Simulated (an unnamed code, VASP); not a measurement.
**Cross-check of Sn2SeS between VASP and the unnamed code**

Aim: how closely do two programs agree when they are given the same cell, functional and k mesh? The structure shown is the start of the unnamed-code relaxation below; VASP solves that cell, so the two are compared at the walk's first step.

Calculated with the unnamed code; plane waves, with VASP 6.6.1 beside it; single point at PBE.

## Step 1: Set-up

The cell holds 4 atoms: 2 Sn, 1 Se and 1 S. Cell: a = 4.454 Å, b = 4.097 Å, c = 29.813 Å, α = 90.0°, β = 90.0°, γ = 90.0°. As first built, before any earlier steps moved the atoms (in the runner's words): the S of the upper face replaced by Se in a single layer of SnS. Vacuum lies along c. The height across the vacuum is the one that the program set for its solve, not the one typed.

## Step 2: unnamed code: relaxation, PBE

The unnamed code runs on its default PAW (the set named soft_2) files.

The two programs are compared at the cell with which this relaxation starts, whose forces are those of its first step.

Input file input.yaml:

```yaml
crystal:
  lattice:
    - [4.45389549, 0.0, 0.0]
    - [0.0, 4.09729611, 0.0]
    - [0.0, 0.0, 18.92544]
  atoms:
    - { symbol: Sn, position: [0.0, 0.0, 0.57942667] }
    - { symbol: Sn, position: [0.5, 0.5, 0.42057333] }
    - { symbol: Se, position: [0.5991, 0.5, 0.56130328] }
    - { symbol: S, position: [0.0991, 0.0, 0.43869672] }
  periodic: [true, true, false]
kpoints:
  mp_grid: { grid: [6, 7, 1] }
scf:
  occupations: { method: fermi_dirac, width: 0.05 }
hamiltonian:
  xc: pbe
  pseudopotentials: { kind: paw }
output:
  forces: true
  stress: true
relax:
  f_tol: 0.02
  max_steps: 50
  cell: {}
```

Command:

```bash
$ dft run input.yaml --threads 4 --pin off --max-ram 8192MiB --backend cpu --events-out ev --progress --plain --runs-dir out
```

Numbers of over 12 decimals in the logs are rounded to 6 here.

The program printed:

```text
Warning: crystal.periodic: the lattice vector that does not repeat stood 0.000° off the slab's normal, 18.925 Å along it as the deck builds it. The run solves the slab on a vector along the normal, 29.813 Å long, with every atom where it was (on the deck's vector they left 15.92 Å outside them, and the widest stretch free of ions among them is 2.32 Å). A fractional position that the run reports is one of the run's ce [...]
crystal.periodic: the lattice vector that does not repeat stood 0.000° off the slab's normal, 18.925 Å along it as the deck builds it. The run solves the slab on a vector along the normal, 29.813 Å long, with every atom where it was (on the deck's vector they left 15.92 Å outside them, and the widest stretch free of ions among them is 2.32 Å). A fractional position that the run reports is one of the run's cell, which [...]
Engine: dft, x86_64-unknown-linux-gnu
Pseudopotentials: kind: paw
Pseudopotential: Sn, paw, valence charge 14, recommended cutoff 420 eV (normal), Sn.paw
Pseudopotential: Se, paw, valence charge 16, recommended cutoff 420 eV (normal), Se.paw
Pseudopotential: S, paw, valence charge 6, recommended cutoff 420 eV (normal), S.paw
Functional definition: PBE
  parameter kappa = 0.804
  parameter beta = 0.066725
  exchange = pbe_x(kappa = kappa, mu = beta*pi^2/3)
  correlation = pbe_c(beta = beta)
Crystal: 4 atoms, lattice volume = 544.051 Å³
Basis set: ecut = 420 eV, 10665 PW (Γ), exchange–correlation on 60×60×400 points (8 copies of the dense FFT grid, shifted against one another)
Bands: 30, of which v1, the nominal top of the filled ones, is band 25 counted from 1 (24 counted from 0)
Symmetry: 2 space group operations
Space group: Pm (ITA 6), of the structure as read, at distance tolerance 8.2e-5 Å
k-points: 16 of 42 (time reversal used)
Non-local potential: Sn, projectors of the file, l = 0: 2, l = 1: 2, l = 2: 2, l = 3: 2
Non-local potential: Se, projectors of the file, l = 0: 2, l = 1: 2, l = 2: 3, l = 3: 1
Non-local potential: S, projectors of the file, l = 0: 2, l = 1: 2, l = 2: 2
PAW form: soft (Blöchl's): semilocal exchange-correlation on the pseudo side does not see the compensation charge
PAW one-centre angular grid: Sn, 590 points (default); XC on 64 Gauss nodes
PAW one-centre angular grid: Se, 590 points (default); XC on 64 Gauss nodes
PAW one-centre angular grid: S, 110 points (default); XC on 64 Gauss nodes
Initial density: superposition of atomic densities (neutral atoms: chi_scale 0, normalization atom), corrected by the library's trained network
Initial wavefunctions: pseudopotential atomic-orbital guess
Functional: x = pbe(κ = 0.804, μ = 0.219515), c = pbe(β = 0.066725)
[...]
SCF iter   5: F=—  HF=-18421.151675 eV  |F-HF|=—  |Δ(HF+E_count)|=   2.23e-5  Δρ=9.57e-6  dr2=8.06e-7  ethr=6.60e-8  ⟨swp⟩=2.4  Hψ=587  notcnv=0
SCF iter   6: F=—  HF=-18421.151663 eV  |F-HF|=—  |Δ(HF+E_count)|=   1.24e-5  Δρ=3.21e-6  dr2=8.27e-8  ethr=1.61e-9  ⟨swp⟩=3.1  Hψ=901  notcnv=0
SCF iter   7: F=-18421.151663 eV  HF=-18421.151663 eV  |F-HF|=2.87e-9  |Δ(HF+E_count)|=   1.60e-8  Δρ=7.39e-7  dr2=3.15e-9  ethr=6.32e-11  ⟨swp⟩=6.7  Hψ=2008  notcnv=0
SCF 6 converged in 7 iterations: F = -18421.151663 eV  dr2 = 3.15e-9
relax step   6: F+E_penalty+E_count = -18421.15166256 eV  Δ(F+E_penalty+E_count) = -8.436e-4 eV  max|allowed force component| = 1.749e-2 eV/Å  Δτ_max = 0.0167 Å  P = +0.010 N/m  Ω = 551.066 Å³  energy of the carried Pulay correction = -2.224e-4 eV  fix = [c, alpha, beta]  reactions: c -0.000 N/m; beta +0.000 N/m/rad  (7 SCF iters, dr2 threshold 3.16e-8 eV, accepted)
[...]
relax step   7: F+E_penalty+E_count = -18421.15200221 eV  Δ(F+E_penalty+E_count) = -3.397e-4 eV  max|allowed force component| = 1.344e-2 eV/Å  Δτ_max = 0.0055 Å  P = -0.022 N/m  Ω = 550.958 Å³  energy of the carried Pulay correction = -2.190e-4 eV  fix = [c, alpha, beta]  reactions: c +0.000 N/m; beta +0.000 N/m/rad  (7 SCF iters, dr2 threshold 7.42e-9 eV, accepted)
[...]
relax step   8: F+E_penalty+E_count = -18421.15230934 eV  Δ(F+E_penalty+E_count) = -3.071e-4 eV  max|allowed force component| = 9.251e-3 eV/Å  Δτ_max = 0.0081 Å  P = -0.035 N/m  Ω = 550.227 Å³  energy of the carried Pulay correction = -1.960e-4 eV  fix = [c, alpha, beta]  reactions: c +0.000 N/m; beta +0.000 N/m/rad  (7 SCF iters, dr2 threshold 4.77e-9 eV, accepted)
[...]
relax step   9: F+E_penalty+E_count = -18421.15251287 eV  Δ(F+E_penalty+E_count) = -2.035e-4 eV  max|allowed force component| = 9.187e-3 eV/Å  Δτ_max = 0.0000 Å  P = -0.036 N/m  Ω = 550.227 Å³  fix = [c, alpha, beta]  reactions: c +0.000 N/m; beta +0.000 N/m/rad  stress off target by 3.75e-2 N/m on what of the cell is left free  SCF on the basis re-selected at this cell (its energy is not comparable with the rows above)  (8 SCF iters)
basis re-selected at this cell: Δ(F+E_penalty+E_count) = -2.035e-4 eV, ΔP = -0.000 N/m vs the last step (what re-selecting the basis moved, of the pressure what is left beyond the Pulay correction that the steps carried, after the strain that the cell walked since its last selection, with what the two solves' SCF thresholds leave and, on support functions, any second-order correction that the steps lacked; it is no m [...]
SCF converged after 8 iterations
Free energy (F): -18421.152513 eV
Harris-Foulkes:  -18421.152513 eV  (|F-HF|=2.51e-10)
Internal energy: -18421.152513 eV  (E = F + TS)
E sigma→0 (E₀):  -18421.152513 eV
Entropy (-TS):   -0.000000 eV (-0.000 meV/atom)
Fermi energy:    -3.962986 eV
--- Per-component energies (eV) ---
  E_band       = -1219.641855
  E_kinetic    = 593.816106
  E_local      = -76346.070659  (includes V_loc(G=0)·N_el)
  E_nonlocal   = -632.888615
  E_hartree    = 38014.382079
  E_xc         = -966.637278
  E_vxc        = -376.964213  (∫ρ·V_xc dr)
  E_paw        = -10777.925332  (= ΣΔE_a)
  E_vpaw       = -486.298189  (= ΣTr[D̂ρ^β])
  E_aug_tail   = -0.000588  (compensation charges beyond the density's cutoff)
  E_ewald      = 31694.171774
  E_smearing   = -0.000000  (= −TS)
  E_closure    = -0.000000  (closes the sum)
  Σ components = -18421.152513   (vs F -18421.152513, Δ=0.00e0)
--- Forces (eV/Å), atoms counted from 1 ---
  atom   1  Sn     0.00521488     0.00000000     0.00611103
  atom   2  Sn    -0.00191774     0.00000000    -0.00918607
  atom   3  Se    -0.00124195    -0.00000000     0.00171140
  atom   4  S     -0.00205512    -0.00000000     0.00136536
  max |Σ_I F_I| component: 1.72e-6 eV/Å
--- 2D stress c σ (N/m, compression-positive) ---
       -0.037501      -0.000000      -0.000000
       -0.000000      -0.034367      -0.000000
       -0.000000      -0.000000      -0.000000
  P = ½ c Tr σ = -0.0359 N/m
--- Relaxed structure (8 steps of the walk, 8 accepted, 1 SCFs on fresh bases) ---
  F+E_penalty+E_count = -18421.15251287 eV   max|allowed force component| = 9.187e-3 eV/Å   (the final SCF, on the basis selected at the relaxed cell)
  cell:  # Å, volume = 550.2269 Å³
    - [4.413349, 0.0, 0]
    - [0.0, 4.181881, 0.0]
    - [0, 0.0, 29.812739]
  atoms:
    - { symbol: Sn, position: [0.029911, 0.0, 0.363352] }
    - { symbol: Sn, position: [0.493080, 0.500000, 0.269510] }
    - { symbol: Se, position: [0.584101, 0.500000, 0.359898] }
    - { symbol: S, position: [0.091108, 0.0, 0.276861] }
```

Wall time 38 s (4 threads of Intel Xeon Platinum 8488C (Sapphire Rapids), shared host); peak memory 0.96 GiB.

## Step 3: VASP: single point, PBE, start cell

The same cell, functional, mesh and smearing now go to VASP, with its own data sets.

Lines of VASP's logs that name or quote its potential files are left out.

Input file INCAR:

```
SYSTEM = Sn2SeS
PREC = Accurate
ENCUT = 400
EDIFF = 1E-06
NELM = 120
ISMEAR = -1
SIGMA = 0.05
LREAL = .FALSE.
ALGO = Normal
GGA = PE
NBANDS = 26
LORBIT = 11
LWAVE = .FALSE.
LCHARG = .FALSE.
ISIF = 2
LDIPOL = .TRUE.
IDIPOL = 3
DIPOL = 0.5 0.5 0.317
LVHAR = .TRUE.
LASPH = .TRUE.
GGA_COMPAT = .FALSE.
EFERMI = MIDGAP
NELMDL = -8
KPAR = 2
```

Input file POSCAR:

```
Sn2SeS
1.0
    4.4538950000      0.0000000000      0.0000000000
    0.0000000000      4.0972960000      0.0000000000
    0.0000000000      0.0000000000     29.8127390000
Sn Se S
2 1 1
Direct
    0.0000000000      0.0000000000      0.3678261498
    0.5000001123      0.5000000000      0.2669843586
    0.5991001135      0.5000000000      0.3563212357
    0.0991000012      0.0000000000      0.2784892727
```

Input file KPOINTS:

```
Automatic mesh
0
Gamma
6 7 1
0 0 0
```

PAW data sets: Sn_d, Se and S (PBE family, release 64).

Command:

```bash
$ mpirun -np 2 vasp_std
```

The program printed:

```text
[banner, memory and clock lines left out]
running    2 mpi-ranks, on    1 nodes
 distrk:  each k-point on    1 cores,    2 groups
 distr:  one band on    1 cores,    1 groups

 POSCAR found type information on POSCAR SnSeS
 POSCAR found :  3 types and       4 ions
 LDA part: xc-table for (Slater+PW92), standard interpolation
 POSCAR, INCAR and KPOINTS ok, starting setup
 FFT: planning ... GRIDC
 FFT: planning ... GRID_SOFT
 FFT: planning ... GRID
 WAVECAR not read
 entering main loop
       N       E                     dE             d eps       ncg     rms          rms(c)
DAV:   1     0.247633657977E+03    0.24763E+03   -0.15519E+04  1104   0.981E+02
DAV:   2     0.149886011029E+02   -0.23265E+03   -0.22873E+03   992   0.246E+02
DAV:   3    -0.165830275096E+02   -0.31572E+02   -0.31424E+02  1098   0.102E+02
DAV:   4    -0.175154491149E+02   -0.93242E+00   -0.92777E+00   984   0.218E+01
DAV:   5    -0.175442536014E+02   -0.28804E-01   -0.28777E-01  1136   0.383E+00
DAV:   6    -0.175452747997E+02   -0.10212E-02   -0.10212E-02  1130   0.665E-01
DAV:   7    -0.175453031707E+02   -0.28371E-04   -0.28371E-04  1240   0.993E-02
DAV:   8    -0.175453036011E+02   -0.43031E-06   -0.43071E-06  1052   0.137E-02    0.606E+00
DAV:   9    -0.168240039293E+02    0.72130E+00   -0.20163E+00  1142   0.738E+00    0.397E+00
DAV:  10    -0.168204877196E+02    0.35162E-02   -0.52196E-01  1058   0.297E+00    0.188E+00
DAV:  11    -0.168090091561E+02    0.11479E-01   -0.77697E-02  1096   0.167E+00    0.302E-01
DAV:  12    -0.168057906439E+02    0.32185E-02   -0.13175E-02  1138   0.685E-01    0.156E-01
DAV:  13    -0.168044942422E+02    0.12964E-02   -0.26080E-03  1120   0.413E-01    0.811E-02
DAV:  14    -0.168038975394E+02    0.59670E-03   -0.55314E-04  1096   0.145E-01    0.442E-02
[...]
DAV:  19    -0.168044810428E+02   -0.17806E-03   -0.82294E-06   892   0.148E-02    0.352E-03
DAV:  20    -0.168045340862E+02   -0.53043E-04   -0.13167E-06   868   0.474E-03    0.177E-03
DAV:  21    -0.168045967536E+02   -0.62667E-04   -0.44334E-06   790   0.495E-03    0.140E-03
DAV:  22    -0.168046175187E+02   -0.20765E-04   -0.51926E-07   744   0.448E-03    0.522E-04
DAV:  23    -0.168046396247E+02   -0.22106E-04   -0.10203E-06   726   0.254E-03    0.534E-04
DAV:  24    -0.168046462728E+02   -0.66481E-05   -0.14697E-07   762   0.119E-03    0.174E-04
DAV:  25    -0.168046522857E+02   -0.60129E-05   -0.23765E-07   698   0.142E-03    0.201E-04
DAV:  26    -0.168046529003E+02   -0.61460E-06   -0.74003E-09   716   0.647E-04
   1 F= -.16804653E+02 E0= -.16804653E+02  d E =-.602419E-07
```

Parts of OUTCAR (step 3):

```text
ion  position               nearest neighbor table
   1  0.000  0.000  0.368-   4 2.70   3 2.74   3 2.74
   2  0.500  0.500  0.267-   3 2.70   4 2.74   4 2.74
   3  0.599  0.500  0.356-   2 2.70   1 2.74   1 2.74
   4  0.099  0.000  0.278-   1 2.70   2 2.74   2 2.74

  LATTYP: Found a simple orthorhombic cell.
 ALAT       =     4.0972960000
 B/A-ratio  =     1.0870327650
 C/A-ratio  =     7.2761984977

 Subroutine GETGRP returns: Found  2 space group operations
 (whereof  2 operations were pure point group operations)

The static configuration has the point symmetry C_1h.

 Found     16 irreducible k-points:

   k-points           NKPTS =     16   k-points in BZ     NKDIM =     16   number of bands    NBANDS=     26

   dimension x,y,z NGX =    30 NGY =   28 NGZ =  196
   dimension x,y,z NGXF=    60 NGYF=   56 NGZF=  392

   ENCUT  =  400.0 eV  29.40 Ry    5.42 a.u.   7.26  6.68 48.62*2*pi/ulx,y,z

   NELECT =      40.0000    total number of electrons

 k-points in reciprocal lattice and weights: Automatic mesh
   0.00000000  0.00000000  0.00000000       0.024
   0.16666667  0.00000000  0.00000000       0.048
   0.33333333  0.00000000  0.00000000       0.048
   0.50000000  0.00000000  0.00000000       0.024
   0.00000000  0.14285714  0.00000000       0.048
   0.16666667  0.14285714  0.00000000       0.095
   0.33333333  0.14285714  0.00000000       0.095
   0.50000000  0.14285714  0.00000000       0.048
   0.00000000  0.28571429  0.00000000       0.048
[...]
0.33333333  0.42857143  0.00000000       0.095
   0.50000000  0.42857143  0.00000000       0.048

 dipolmoment           0.000000      0.000000     -0.015924 electrons x Angstroem

 average (electrostatic) potential at core
       1-109.3098       2-109.2879       3 -60.5044       4 -93.5645

 E-fermi :  -1.9851

 k-point     1 :       0.0000    0.0000    0.0000
  band No.  band energies     occupation
    ...
     16      -5.6001      2.00000
     17      -5.4600      2.00000
     18      -4.2808      2.00000
     19      -4.2294      2.00000
     20      -2.7339      2.00000
     21      -1.2171      0.00000
     22       0.4562      0.00000
     23       0.9133      0.00000
     24       1.1608      0.00000
     25       1.8084      0.00000
    ...

 k-point     2 :       0.1667    0.0000    0.0000
  band No.  band energies     occupation
    ...
     16      -5.3090      2.00000
     17      -5.2230      2.00000
     18      -4.2274      2.00000
     19      -3.6680      2.00000
     20      -2.9972      2.00000
     21      -0.9602      0.00000
     22       0.1763      0.00000
     23       0.5745      0.00000
     24       1.2378      0.00000
     25       1.3103      0.00000
    ...

 k-point     3 :       0.3333    0.0000    0.0000
  band No.  band energies     occupation
    ...
     16      -4.9071      2.00000
     17      -4.6104      2.00000
     18      -4.1932      2.00000
     19      -3.4495      2.00000
     20      -2.7593      2.00000
     21      -0.9824      0.00000
     22      -0.3127      0.00000
     23       0.2072      0.00000
     24       0.4807      0.00000
     25       1.2962      0.00000
    ...

  Total        0.6681808      0.7191697     -0.5243611      0.0000000      0.0000000      0.4586475
  in kB        1.9677293      2.1178869     -1.5441941      0.0000000      0.0000000      1.3506736
  external PRESSURE =       0.8471407 kB  Pullay stress =       0.0000000 kB

  energy-cutoff  :      400.00
  volume of cell :      544.05
      direct lattice vectors                 reciprocal lattice vectors
     4.453895000  0.000000000  0.000000000     0.224522581  0.000000000  0.000000000
     0.000000000  4.097296000  0.000000000     0.000000000  0.244063402  0.000000000
     0.000000000  0.000000000 29.812739000     0.000000000  0.000000000  0.033542708

 POSITION                                       TOTAL-FORCE (eV/Angst)
 -----------------------------------------------------------------------------------
      0.00000      0.00000     10.96591         0.524066      0.000000     -0.393529
      2.22695      2.04865      7.95954        -0.181431      0.000000     -0.158912
      2.66833      2.04865     10.62291        -0.430741      0.000000      0.217848
      0.44138      0.00000      8.30253         0.088106      0.000000      0.334594
 -----------------------------------------------------------------------------------
    total drift:                                0.000109      0.000000     -0.000530

  FREE ENERGIE OF THE ION-ELECTRON SYSTEM (eV)
  ---------------------------------------------------
  free  energy   TOTEN  =       -16.8046529003 eV

  energy  without entropy=      -16.8046528400  energy(sigma->0) =      -16.80465287

 vacuum level on the upper side and lower side of the slab         1.806         1.964

 total charge
# of ion       s       p       d       tot
------------------------------------------
    1        1.351   0.758   9.990  12.100
    2        1.363   0.714   9.986  12.063
    3        1.468   2.357   0.025   3.850
    4        1.351   2.322   0.000   3.674
--------------------------------------------------
tot          5.534   6.152  20.001  31.686

[... 3 further parts left out ...]
```

## Step 4: Comparison

Known differences besides the potentials themselves: the unnamed code cuts the interaction across the vacuum, VASP repeats the sheet with a dipole correction; the data sets hold 50 valence electrons in the unnamed code (on its default PAW (the set named soft_2) files) and 40 in VASP; the cutoff is 420 eV in the unnamed code and 400 eV in VASP. Total energies have different zeros and are not compared.

Forces (eV/Å; atoms numbered as in POSCAR):

```
atom        unnamed x, y, z           VASP x, y, z
 Sn1   0.508, 0.000, -0.398   0.524, 0.000, -0.394
 Sn2  -0.184, 0.000, -0.149  -0.181, 0.000, -0.159
 Se3   -0.418, 0.000, 0.210   -0.431, 0.000, 0.218
  S4    0.094, 0.000, 0.338    0.088, 0.000, 0.335
```

The forces differ by 7.3 meV/Å r.m.s., which is 2.8 % of the r.m.s. force of 0.265 eV/Å (both taken over all components). With vacuum in the cell, a pressure given here is an average over mostly empty space and none of the material.

## Step 5: Summary of results

* r.m.s. force difference (single point, PBE, start cell): 2.8 % of the r.m.s. force

In words: The r.m.s. force difference is 2.8 % of the r.m.s. force (single point, PBE, start cell), within the 3 % picked in this series as the mark of a large difference. The data sets hold unlike numbers of valence electrons (50 in the unnamed code and 40 in VASP), so part of the differences comes from the potentials. 2 further runs of this series are not shown here. Such differences can come from data sets, numerical settings and the points named under the comparisons, not from the functional's error against experiment.

[Lines on the potential files, build, host, timing and source positions are cut from VASP's logs without a mark.]

[Logs are printed without paths, hosts, clocks, repeated set-up lines and the standing remarks that a program may print on its own settings, such as how far it seeks lower states.]

[Hosts, paths, dates, database ids (printed as entryN), source tags and the programs' standing remarks are cut or masked in the printed files.]
